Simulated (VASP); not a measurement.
Runs of VASP 6.6.1 on Si2BiTe2. The structure is that of space group I4/mmm (No. 139), or close to it. The cells are those of the table. 

| task | cell | k mesh | cutoff (eV) | gap on the mesh (eV) | pressure (GPa) | largest force (eV/Å) |
| --- | --- | --- | --- | --- | --- | --- |
| relaxation of cell and atoms | relaxed from a = 5.502 Å, angles 108.8, 108.8, 110.8°, 5 atoms | 4 × 4 × 4 | 600 | - | 0.0 | 0.04 |
| single point | a = 5.983 Å, angles 119.2, 119.2, 91.4°, 5 atoms | 10 × 10 × 10 | 520 | none | 0.0 | 0.01 |
| single point | a = 6.000 Å, angles 119.5, 119.5, 90.8°, 5 atoms | 4 × 4 × 4 | 520 | none | -0.1 | 0.01 |
| single point | a = 5.502 Å, angles 108.8, 108.8, 110.8°, 5 atoms | 4 × 4 × 4 | 520 | none | 26.1 | (a) |

Alike in all rows: level PBE; potentials or basis VASP PAW PBE potentials, release 64 (Si, Bi_d, Te); no spin polarisation; smearing gaussian 0.1 eV.

Q: Fill in the values left out.

A: (a) 11.75.

Caveats: some runs use coarse meshes; spin-orbit coupling is left out, which moves the levels of the heavy elements; the bands computed are all filled at some k points, so no gap is given (some runs); forces of over 1 eV/Å act on the atoms, so gaps and moduli don't describe the material at rest (some runs).

A k mesh can miss the band edges, and the runs leave out spin-orbit coupling on Bi, Te.

A gap of «none» marks levels without a gap at the run's occupations.

Wall time of the runs with 5 atoms in the input: PBE single point (3 runs), 23 s to 6.2 min each; PBE cell relaxation, 8.7 min. They ran on one MPI rank of Intel Xeon 6975P-C (Granite Rapids) or Intel Xeon Platinum 8259CL (Skylake/Cascade Lake). Launch command: `mpirun -np 1 vasp_std > vasp.out`. The times give a sense of scale, and aren't a controlled comparison. The hosts were shared with other jobs.

A closer look at the VASP input:

The output of one of the VASP runs behind these results (Si2BiTe2, PBE, 4×4×4 mesh) holds a warning:

```
Your highest band is occupied at some k-points! Unless you are
performing a calculation for an insulator or semiconductor, without
unoccupied bands, you have included TOO FEW BANDS!! Please increase
the parameter NBANDS in file INCAR to ensure that the highest band
is unoccupied at all k-points. It is always recommended to include
a few unoccupied bands to accelerate the convergence of
molecular-dynamics runs (even for insulators or semiconductors),
since the presence of unoccupied bands improves wavefunction
prediction and helps to suppress 'band-crossings'.
```

With 21 bands the highest one wasn't always empty. A run without an empty band can't tell whether further states should be occupied, and if they should, its results are off.

The run was repeated with this line in the INCAR, and nothing else changed:

```
NBANDS = 30
```

The warning no longer appears.

|  | first run | second run |
| --- | --- | --- |
| relaxed length of the first cell vector (Å) | 6.000 | 6.001 |

Here the values hardly move, which could only be known by checking.

Both runs used VASP 6.6.1, the later one in a build with local bug fixes. The second took 14 min on one core of an Intel Xeon 6975P-C, on a shared host.
